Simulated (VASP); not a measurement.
# NaTb: structure and properties in VASP

What structure does NaTb take at this level, and what are its properties? The steps: relaxing cell and atoms (RPBE), second relaxation, single point with fields (RPBE), bands along the symmetry lines (RPBE), total and projected DOS (RPBE), core-level energies (RPBE) and a single point (RPBE), changed input. The cell is invented: it takes the structure of COD entry 1527558, TbTl (space group 221 there), with some of its atoms replaced by other elements, volume scaled by an estimate. It may not be a known or stable phase. Left out of this account: 1 further run (phonons: its modes failed a check).

Method: RPBE, spin-polarised from a ferromagnetic start (one magnetic atom a cell); plane waves and PAW (Tb, Na_pv), in the first sound run; inputs show where later runs differ, in VASP 6.6.1.

Most raw output is cut from this account.

**1. Set-up**

Before any relaxation, the start is as follows. It takes space group Pm-3m (No. 221, cubic). The conventional cell has a = 3.899 Å, b = 3.899 Å, c = 3.899 Å, α = 90.00°, β = 90.00°, γ = 90.00°. Nearest to Tb lie 8 Na at 3.38 Å. Nearest to Na lie 8 Tb at 3.38 Å. It derives from TbTl. it takes the structure of COD entry 1527558, TbTl (space group 221 there), with some of its atoms replaced by other elements, volume scaled by an estimate. Farther neighbours are not listed.

Coordinates:

```cif
data_structure
_symmetry_space_group_name_H-M 'P 1'
_symmetry_Int_Tables_number 1
_cell_length_a 3.8986
_cell_length_b 3.8986
_cell_length_c 3.8986
_cell_angle_alpha 90.000
_cell_angle_beta 90.000
_cell_angle_gamma 90.000
_cell_volume 59.26
loop_
_atom_site_label
_atom_site_type_symbol
_atom_site_fract_x
_atom_site_fract_y
_atom_site_fract_z
_atom_site_occupancy
Tb1 Tb 0.00000 0.00000 0.00000 1
Na2 Na 0.50000 0.50000 0.50000 1
```

**2. Relaxing cell and atoms (RPBE)**

The start need not lie at this functional's minimum. ISIF = 3 frees volume, shape and positions, and EDIFFG sets the threshold on forces and stress at which the search stops. RPBE by itself binds more weakly than PBE and expands cells.

Contents of INCAR:

```
SYSTEM = NaTb
PREC = Accurate
ENCUT = 450
EDIFF = 1E-06
NELM = 100
ISMEAR = -1
SIGMA = 0.05
LREAL = .FALSE.
ALGO = Normal
GGA = RP
ISPIN = 2
MAGMOM = 6 0
LMAXMIX = 6
LORBIT = 11
LWAVE = .FALSE.
LCHARG = .FALSE.
IBRION = 2
NSW = 60
ISIF = 3
EDIFFG = -0.01
```

Contents of POSCAR:

```
NaTb
1.0
    3.8986500000      0.0000000000      0.0000000000
    0.0000000000      3.8986500000      0.0000000000
    0.0000000000      0.0000000000      3.8986500000
Tb Na
1 1
Direct
    0.0000000000      0.0000000000      0.0000000000
    0.5000000000      0.5000000000      0.5000000000
```

Contents of KPOINTS:

```
Automatic mesh
0
Gamma
6 6 6
0 0 0
```

The projector-augmented-wave data sets are Tb and Na_pv (PBE family, release 64).

Command:

```console
mpirun -np 1 vasp_std
```

Elapsed: 5.3 min, on 1 MPI rank of Intel Xeon 6975P-C (Granite Rapids), shared host; peak memory 0.2 GiB.

The cell holds one magnetic atom, so no antiferromagnetic order fits into it. The k-mesh is coarse for a metal. Without U or exact exchange the f electrons of Tb come out too delocalised, which can shrink the cell and pin f bands at the Fermi level. LASPH is off, so gradient terms of the non-spherical density inside the spheres are left out; for open d or f shells this can shift gaps and moments. The PAW data sets were made with PBE, which is usual practice but a small mismatch for other functionals. After so large a change of volume the plane waves of the start cell no longer fit, so the final stress carries a basis-set error. The run keeps the 48 symmetry operations of its start, so it cannot find a distortion of lower symmetry.

The steps of the relaxation:

```tsv
step	energy less that of the first step (eV)	largest force (eV/Å)	pressure (GPa)	volume (Å³)
1	0.0000	0.0000	4.76	59.26
2	-0.1388	0.0000	1.27	67.13
3	-0.1530	0.0000	-0.59	75.44
4	-0.1461	0.0000	-0.06	72.51
5	-0.1459	0.0000	0.18	72.21
6	-0.1460	0.0000	0.13	72.23
7	-0.1460	0.0000	0.10	72.28
8	-0.1460	0.0000	0.07	72.29
9	-0.1460	0.0000	0.12	72.29
10	-0.1460	0.0000	0.12	72.30
11	-0.1460	0.0000	0.14	72.33
12	-0.1460	0.0000	0.18	72.37
13	-0.1461	0.0000	0.65	72.47
14	-0.1461	0.0000	-0.03	72.66
```

```tsv
conventional cell, symmetrised	before	after	change
a (Å)	3.899	4.173	+7.0 %
b (Å)	3.899	4.173	+7.0 %
c (Å)	3.899	4.173	+7.0 %
volume (Å³/atom)	29.63	36.33	+22.6 %
```

Final coordinates:

```cif
data_structure
_symmetry_space_group_name_H-M 'P 1'
_symmetry_Int_Tables_number 1
_cell_length_a 4.1729
_cell_length_b 4.1729
_cell_length_c 4.1729
_cell_angle_alpha 90.000
_cell_angle_beta 90.000
_cell_angle_gamma 90.000
_cell_volume 72.66
loop_
_atom_site_label
_atom_site_type_symbol
_atom_site_fract_x
_atom_site_fract_y
_atom_site_fract_z
_atom_site_occupancy
Tb1 Tb 0.00000 0.00000 0.00000 1
Na2 Na 0.50000 0.50000 0.50000 1
```

Numbers from this step:

| Property | Result |
| --- | --- |
| electrons | 26 |
| bands | 20 |
| irreducible k-points | 20 |
| symmetry operations | 48 |
| free energy (TOTEN) | -9.643 eV |
| energy at zero smearing | -9.597 eV |
| Fermi energy | 1.560 eV |
| pressure | -0.03467 GPa |
| moment of the cell, from the last line of the log | 6.476 μB |
| metallic | yes |
| SCF cycles over all ionic steps | 325 |

Spin moment in the PAW sphere by atom:

```tsv
atom	spin moment in the PAW sphere (μB)
Tb1	5.71
Na2	0.01
```

It ends with forces that vanish by symmetry and a pressure of -0.03 GPa.

**3. Second relaxation**

The basis stayed that of the start cell while the cell moved. A rerun from the cell reached resets it; the error of the finite cutoff stays.

INCAR is that of step 2.

Contents of POSCAR:

```
NaTb
1.0
    4.1728656384      0.0000000000      0.0000000000
    0.0000000000      4.1728656384      0.0000000000
    0.0000000000      0.0000000000      4.1728656384
Tb Na
1 1
Direct
    0.0000000000      0.0000000000      0.0000000000
    0.5000000000      0.5000000000      0.5000000000
```

KPOINTS is that of step 2.

Command:

```console
mpirun -np 1 vasp_std
```

Elapsed: 1.8 min, on 1 MPI rank; peak memory 0.22 GiB.

Relaxation path:

```tsv
step	energy less that of the first step (eV)	largest force (eV/Å)	pressure (GPa)	volume (Å³)
1	0.0000	0.0000	0.29	72.66
2	-0.0002	0.0000	-0.09	73.35
3	-0.0002	0.0000	0.07	73.01
4	-0.0002	0.0000	0.00	73.16
```

```tsv
conventional cell, symmetrised	before	after	change
a (Å)	4.173	4.182	+0.2 %
b (Å)	4.173	4.182	+0.2 %
c (Å)	4.173	4.182	+0.2 %
volume (Å³/atom)	36.33	36.58	+0.7 %
```

Final coordinates:

```cif
data_structure
_symmetry_space_group_name_H-M 'P 1'
_symmetry_Int_Tables_number 1
_cell_length_a 4.1825
_cell_length_b 4.1825
_cell_length_c 4.1825
_cell_angle_alpha 90.000
_cell_angle_beta 90.000
_cell_angle_gamma 90.000
_cell_volume 73.16
loop_
_atom_site_label
_atom_site_type_symbol
_atom_site_fract_x
_atom_site_fract_y
_atom_site_fract_z
_atom_site_occupancy
Tb1 Tb 0.00000 0.00000 0.00000 1
Na2 Na 0.50000 0.50000 0.50000 1
```

This step gave:

| Property | Result |
| --- | --- |
| free energy (TOTEN) | -9.691 eV |
| energy at zero smearing | -9.635 eV |
| Fermi energy | 1.515 eV |
| pressure | 0.004154 GPa |
| moment of the cell, from the last line of the log | 6.284 μB |
| SCF cycles over all ionic steps | 78 |

Spin moment in the PAW sphere by atom:

```tsv
atom	spin moment in the PAW sphere (μB)
Tb1	5.66
Na2	0.01
```

It ends with forces that vanish by symmetry and a pressure of 0.00 GPa.

**4. Single point with fields (RPBE)**

A single point on the relaxed cell gives a clean self-consistent state, with density, ELF and potential written out.

INCAR: that of step 3 with these lines changed.

```diff
@@ -15,6 +15,5 @@
 LWAVE = .FALSE.
-LCHARG = .FALSE.
-IBRION = 2
-NSW = 60
-ISIF = 3
-EDIFFG = -0.01
+LCHARG = .TRUE.
+ISIF = 2
+LELF = .TRUE.
+LVHAR = .TRUE.
```

Contents of POSCAR:

```
NaTb
1.0
    4.1824780005      0.0000000000      0.0000000000
    0.0000000000      4.1824780005      0.0000000000
    0.0000000000      0.0000000000      4.1824780005
Tb Na
1 1
Direct
    0.0000000000      0.0000000000      0.0000000000
    0.5000000000      0.5000000000      0.5000000000
```

KPOINTS is that of step 3.

Command:

```console
mpirun -np 1 vasp_std
```

Elapsed: 46 s, on 1 MPI rank; peak memory 0.22 GiB.

With spin, VASP writes an ELF for each channel.

Numbers from this step:

```
SCF cycles                                        : 34
free energy (TOTEN)                               : -9.692 eV
pressure                                          : 0.02365 GPa
moment of the cell, from the last line of the log : 6.285 μB
```

Valence electrons inside each PAW sphere by angular momentum. Sphere charges, by row:

```tsv
atom	s (e)	p (e)	d (e)	f (e)	tot (e)
Tb1	2.071	5.623	0.334	8.266	16.29
Na2	0.123	5.978	0	0	6.101
```

Spin density in the ac plane at fractional y = 0.000, with atoms of Tb within 0.2 Å of it.

Ten even steps from '_' (0 e/Å³) to '@' (10 e/Å³), each cell a mean:
```
##==____________________::++
--..______________________::
____________________________
____________________________
____________________________
____________________________
____________________________
____________________________
____________________________
____________________________
____________________________
..__________________________
**--____________________..==
@@**..__________________--##
```
Columns run along a (4.2 Å), rows up along c (4.2 Å). Atoms in or near the plane, at fractional coordinates: Tb at (0.00, 0.00).

Electrostatic potential energy in the ac plane at fractional y = 0.000, with atoms of Tb within 0.2 Å of it. With pseudopotentials it is smooth inside the atoms' cores, unlike the true potential.

Ten even steps from '0' (-14 eV) to '9' (3 eV), each cell a mean:
```
00004789863000
00015789874100
00247899986310
23568999987643
67789999998876
88899999999988
89999999999999
88999999999988
77889999999877
45678999998754
01257899986410
00026899875200
00015789873000
00004788862000
```
Columns run along a (4.2 Å; values clipped at the 3rd and 97th percentile), rows up along c (4.2 Å). Atoms in or near the plane, at fractional coordinates: Tb at (0.00, 0.00).

ELF of up spins in the ac plane at fractional y = 0.000, with atoms of Tb within 0.2 Å of it. It is the smooth field of the valence electrons, not physical close to the nuclei.

Ten even steps from '_' (0.11) to '@' (0.80), each cell a mean:
```
%%@@@@++____--==::__::**@@@@
@@@@##--____==++::__..==%%@@
##**--____..++++--..__..==**
::::____..--++**==::____..::
______..--++******==::..____
::::--==++****##****==--::::
==++++++****######****++++==
----==++****####****++++==--
____..::==++******++--..____
..______..==****++--..______
**++::____::++++==..____--++
@@%%++::__..==++--____--##@@
%%@@%%++____--++::__::**@@@@
++%%@@**..__--==::__::##@@%%
```
Columns run along a (4.2 Å), rows up along c (4.2 Å). Atoms in or near the plane, at fractional coordinates: Tb at (0.00, 0.00).

In this run the pressure is 0.02 GPa, small enough to go on.

**5. Bands along the symmetry lines (RPBE)**

This step: RPBE, spin-polarised from a ferromagnetic start; plane waves and PAW (Tb, Na_pv); invented cell (VASP 6.6.1).

Levels along the symmetry lines show where the bands peak and cross; KPOINTS_OPT computes them in the converged potential.

Contents of INCAR:

```
SYSTEM = NaTb
PREC = Accurate
ENCUT = 450
EDIFF = 1E-06
NELM = 100
ISMEAR = -1
SIGMA = 0.05
LREAL = .FALSE.
ALGO = Normal
GGA = RP
ISPIN = 2
MAGMOM = 5.657 0.005
LMAXMIX = 6
LORBIT = 11
LWAVE = .FALSE.
LCHARG = .FALSE.
```

POSCAR is that of step 4.

KPOINTS is that of step 4.

Contents of KPOINTS_OPT:

```
Line mode
16
Line-mode
Reciprocal
  0.00000000   0.00000000   0.00000000 GAMMA
  0.00000000   0.50000000   0.00000000 X

  0.00000000   0.50000000   0.00000000 X
  0.50000000   0.50000000   0.00000000 M

  0.50000000   0.50000000   0.00000000 M
  0.00000000   0.00000000   0.00000000 GAMMA

  0.00000000   0.00000000   0.00000000 GAMMA
  0.50000000   0.50000000   0.50000000 R

  0.50000000   0.50000000   0.50000000 R
  0.00000000   0.50000000   0.00000000 X

  0.50000000   0.50000000   0.00000000 M
  0.50000000   0.50000000   0.50000000 R
```

Command:

```console
mpirun -np 1 vasp_std
```

The job ended after 91 s (1 MPI rank; peak memory 0.24 GiB).

Spin-orbit coupling is off here; with elements this heavy it splits and shifts levels by tenths of an eV or more.

Numbers from this step:

```yaml
scf_cycles: 21
fermi_energy: 1.514 eV
pressure: 0.1692 GPa
moment_of_the_cell_from_the_last_line_of_the_log: 6.287 μB
```

Spin up. The electronic bands at the labelled points (eV, zero at the Fermi level; # counts the bands kept):

```tsv
point	#6	#7	#8	#9	#10	#11
Γ	-3.87	-3.87	-3.87	-0.25	-0.25	2.87
0.47 of the way	-3.86	-3.86	-3.74	-0.31	-0.05	2.13
X	-3.85	-3.85	-2.48	-1.35	0.24	1.56
0.47 of the way	-3.86	-3.85	-1.88	-1.25	0.48	1.00
M	-3.86	-3.84	-1.13	-0.75	0.50	0.50
0.47 of the way	-3.86	-3.85	-2.89	-0.22	0.11	1.12
Γ	-3.87	-3.87	-3.87	-0.25	-0.25	2.87
0.47 of the way	-3.86	-3.86	-2.67	0.17	0.17	1.12
R	-3.85	-3.85	-0.41	-0.41	-0.41	2.59
0.47 of the way	-3.85	-3.85	-0.99	-0.95	0.26	1.03
X	-3.85	-3.85	-2.48	-1.35	0.24	1.56
jump to M	-3.86	-3.84	-1.13	-0.75	0.50	0.50
0.47 of the way	-3.86	-3.84	-0.85	0.01	0.01	0.17
R	-3.85	-3.85	-0.41	-0.41	-0.41	2.59
```

Of the projections kept (Tb, Na), the largest for each band there; the rest of the weight can lie on other orbitals:

```tsv
point	#6	#7	#8	#9	#10	#11
Γ	Tb 1.00	Tb 1.00	Tb 1.00	Tb 1.00	Tb 1.00	Tb 1.00
X	Tb 1.00	Tb 1.00	Tb 0.85	Na 0.60	Tb 1.00	Tb 0.97
M	Tb 1.00	Tb 1.00	Tb 0.74	Tb 1.00	Tb 0.65	Tb 0.65
Γ	Tb 1.00	Tb 1.00	Tb 1.00	Tb 1.00	Tb 1.00	Tb 1.00
R	Tb 1.00	Tb 1.00	Tb 0.90	Tb 0.90	Tb 0.90	Tb 1.00
X	Tb 1.00	Tb 1.00	Tb 0.85	Na 0.60	Tb 1.00	Tb 0.97
```

Spin down. The electronic bands at the labelled points (eV, zero at the Fermi level; # counts the bands kept):

```tsv
point	#1	#2	#3	#4	#5	#6	#7
Γ	-3.82	0.01	0.01	0.01	0.36	0.36	0.36
0.47 of the way	-3.25	-0.02	0.02	0.02	0.32	0.37	0.37
X	-1.88	-0.97	-0.04	0.03	0.03	0.33	0.39
0.47 of the way	-1.27	-0.86	-0.03	0.02	0.04	0.33	0.37
M	-0.72	-0.03	-0.03	0.03	0.06	0.34	0.34
0.47 of the way	-2.39	-0.03	-0.01	0.03	0.29	0.35	0.39
Γ	-3.82	0.01	0.01	0.01	0.36	0.36	0.36
0.47 of the way	-2.18	-0.01	-0.01	0.03	0.32	0.35	0.35
R	0.05	0.05	0.05	0.09	0.09	0.09	0.34
0.47 of the way	-0.58	-0.40	-0.03	0.04	0.06	0.34	0.36
X	-1.88	-0.97	-0.04	0.03	0.03	0.33	0.39
jump to M	-0.72	-0.03	-0.03	0.03	0.06	0.34	0.34
0.47 of the way	-0.42	-0.02	-0.02	0.05	0.33	0.34	0.34
R	0.05	0.05	0.05	0.09	0.09	0.09	0.34
```

Of the projections kept (Tb, Na), the largest for each band there; the rest of the weight can lie on other orbitals:

```tsv
point	#1	#2	#3	#4	#5	#6	#7
Γ	Na 0.51	Tb 1.00	Tb 1.00	Tb 1.00	Tb 1.00	Tb 1.00	Tb 1.00
X	Tb 0.80	Na 0.63	Tb 1.00	Tb 1.00	Tb 1.00	Tb 1.00	Tb 1.00
M	Tb 0.69	Tb 1.00	Tb 1.00	Tb 1.00	Tb 1.00	Tb 1.00	Tb 1.00
Γ	Na 0.51	Tb 1.00	Tb 1.00	Tb 1.00	Tb 1.00	Tb 1.00	Tb 1.00
R	Tb 1.00	Tb 1.00	Tb 1.00	Tb 0.87	Tb 0.87	Tb 0.87	Tb 1.00
X	Tb 0.80	Na 0.63	Tb 1.00	Tb 1.00	Tb 1.00	Tb 1.00	Tb 1.00
```

There is no gap at this level.

**6. Total and projected DOS (RPBE)**

Here the states are counted by energy and projected on the atoms. The mesh is finer than in the run before.

INCAR: that of step 5 with these lines changed.

```diff
@@ -5,3 +5,3 @@
 NELM = 100
-ISMEAR = -1
+ISMEAR = -5
 SIGMA = 0.05
@@ -16 +16,2 @@
 LCHARG = .FALSE.
+NEDOS = 2001
```

POSCAR is that of step 5.

Contents of KPOINTS:

```
Automatic mesh
0
Gamma
8 8 8
0 0 0
```

Command:

```console
mpirun -np 1 vasp_std
```

Elapsed: 93 s, on 1 MPI rank; peak memory 0.24 GiB.

Flat bands give spikes narrower than the energy grid here, so the curve is not tabled. With tetrahedra the forces and stress of a metal are not exact derivatives of the energy.

This step gave:

```yaml
scf_cycles: 45
irreducible_k_points: 35
free_energy_toten: -9.624 eV
fermi_energy: 1.456 eV
pressure: -0.07899 GPa
moment_of_the_cell_from_the_last_line_of_the_log: 6.109 μB
dos_at_the_fermi_level: 25.48 states/eV/cell
```

Spin moment in the PAW sphere by atom:

```tsv
atom	spin moment in the PAW sphere (μB)
Tb1	5.62
Na2	0.00
```

The finer mesh and the other smearing move the Fermi level by -0.06 eV from the 6×6×6 run, one measure of the sampling error in the zero of the bands above.

**7. Core-level energies (RPBE)**

ICORELEVEL = 1 prints the core eigenvalues in the potential of the ground state.

INCAR: that of step 6 with these lines changed.

```diff
@@ -5,3 +5,3 @@
 NELM = 100
-ISMEAR = -5
+ISMEAR = -1
 SIGMA = 0.05
@@ -16,2 +16,2 @@
 LCHARG = .FALSE.
-NEDOS = 2001
+ICORELEVEL = 1
```

POSCAR is that of step 6.

Contents of KPOINTS:

```
Automatic mesh
0
Gamma
6 6 6
0 0 0
```

Command:

```console
mpirun -np 1 vasp_std
```

Run time: 29 s. Hardware: 1 MPI rank; peak memory 0.21 GiB.

These are scalar-relativistic Kohn-Sham levels of the ground state, with no core hole, so they are not binding energies.

This step gave:

```yaml
scf_cycles: 21
irreducible_k_points: 20
free_energy_toten: -9.692 eV
fermi_energy: 1.514 eV
pressure: 0.1692 GPa
moment_of_the_cell_from_the_last_line_of_the_log: 6.287 μB
```

Spin moment in the PAW sphere by atom:

```tsv
atom	spin moment in the PAW sphere (μB)
Tb1	5.66
Na2	0.01
```

Kohn-Sham core levels. Core levels, by row:

```tsv
atom	shell	level below the Fermi level (eV)
Tb1	1s	51843
Tb1	2s	8593
Tb1	2p	7634
Tb1	3s	1906
Tb1	3p	1610
Tb1	3d	1226
Tb1	4s	377.1
Tb1	4p	279.8
Tb1	4d	146.3
Na2	1s	1029
Na2	2s	52.11
```

**8. A single point (RPBE), changed input**

A single point gives energy, forces and stress at these settings. Some settings are moved from the usual, to see what they do.

INCAR: that of step 7 with these lines changed.

```diff
@@ -8,3 +8,3 @@
 LREAL = .FALSE.
-ALGO = Normal
+ALGO = Conjugate
 GGA = RP
@@ -16,2 +16,2 @@
 LCHARG = .FALSE.
-ICORELEVEL = 1
+ISIF = 2
```

POSCAR is that of step 7.

KPOINTS is that of step 7.

Command:

```console
mpirun -np 1 vasp_std
```

Wall time 78 s (1 MPI rank); peak memory 0.25 GiB.

ALGO acts on the way to self-consistency or on speed; a fully converged result doesn't depend on them, though slow mixing can meet EDIFF with the stress still off.

Numbers from this step:

```yaml
scf_cycles: 68
fermi_energy: 1.515 eV
pressure: 0.01346 GPa
moment_of_the_cell_from_the_last_line_of_the_log: 6.284 μB
```

The pressure is 0.01 GPa and the largest force 0.000 eV/Å.

**9. Outcome**

```
relaxed volume                            : 36.58 Å³/atom
relaxed conventional cell a, b, c         : 4.182, 4.182, 4.182 Å
space group after relaxing, within 0.02 Å : Pm-3m (No. 221)
moment of the cell (6×6×6 mesh)           : 6.28 μB
largest site moment (6×6×6 mesh)          : 5.66 μB on Tb1
band gap                                  : none, a metal
DOS at the Fermi level                    : 25.5 states/eV/cell
shallowest level of the frozen cores      : Na2 2s, 52.1 eV deep
```

What this shows: With RPBE, NaTb relaxes to 36.58 Å³/atom in space group Pm-3m, comes out as a metal and keeps moments of up to 5.66 μB (6×6×6 mesh). Bands along the symmetry lines (RPBE), spin up: Of the bands kept, 2 cross the Fermi level on this path. Bands along the symmetry lines (RPBE), spin down: Of the bands kept, 3 cross the Fermi level on this path. Spin-orbit coupling is left out, and with elements this heavy it would split and shift bands near the Fermi level. The k-sampling is coarse for a metal, so the Fermi level, moments, pressures and the shape of the cell carry errors. Only the typed magnetic starts were tried, so the magnetic ground state may differ and with it the other results. No search among competing phases was made. All values are for a static lattice at zero temperature.

**Correction: LASPH was left off**

The input of the cell relaxation in step 3 doesn't set LASPH, which is off by default. Inside the PAW spheres, exchange and correlation then miss part of what the density's non-spherical shape contributes. That usually matters most for d and f shells, such as those of Tb, and VASP doesn't warn of it.

The rerun turns LASPH on. Its thresholds are tighter too, and the first input is also run with tightened thresholds, to tell their effect from the setting's. Changes to INCAR:

```diff
-EDIFF = 1E-06
+EDIFF = 1E-08
-NELM = 100
+NELM = 300
-NSW = 60
+NSW = 200
-EDIFFG = -0.01
+EDIFFG = -0.0035
+KPAR = 2
+LASPH = .TRUE.
```

KPAR shares the k points among the ranks. The runs side by side:

| run | LASPH | volume (Å³/atom) | lattice constant a (Å) | wall time |
| --- | --- | --- | --- | --- |
| first run | off | 36.582 | 4.182 | 1.8 min |
| tighter thresholds | off | 36.556 | 4.181 | 3.7 min |
| rerun | on | 36.954 | 4.197 | 2.4 min |

The first run was on 1 MPI rank of Intel Xeon 6975P-C (Granite Rapids), shared host. The new runs used another build of VASP 6.6.1, on 2 MPI ranks of AMD EPYC (Zen 3) in a virtual machine, shared host.

The same test was made on these other runs of the study:

| run | quantity | first | rerun | wall time, on various hosts |
| --- | --- | --- | --- | --- |
| RPBE cell relaxation, first cell vector 3.899 Å, MAGMOM 6 0 (step 2), with tighter thresholds too in the rerun | volume (Å³/atom) | 36.331 | 36.569 | 5.3 min (1 rank) → 5.5 min (2 ranks) |
|  | lattice constant a (Å) | 4.173 | 4.182 |  |

The volume goes from 36.582 to 36.954 Å³/atom (+1.0 %) and the lattice constant a goes from 4.182 to 4.197 Å (+0.3 %). An open f shell has many self-consistent states close together, and a small change of settings can tip a run from one into another. So part of these changes can be a change of state, and no run here is shown to hold the lowest.

[Lines on the potential files, build, host, timing and source positions are cut from VASP's logs without a mark.]

[Logs are printed without paths, hosts, clocks, repeated set-up lines and the standing remarks that a program may print on its own settings, such as how far it seeks lower states.]

[Hosts, paths, dates, database ids (printed as entryN), source tags and the programs' standing remarks are cut or masked in the printed files.]

[In band tables of VASP the shares of atoms and orbitals are scaled to a sum of 1 inside the atoms' spheres.]
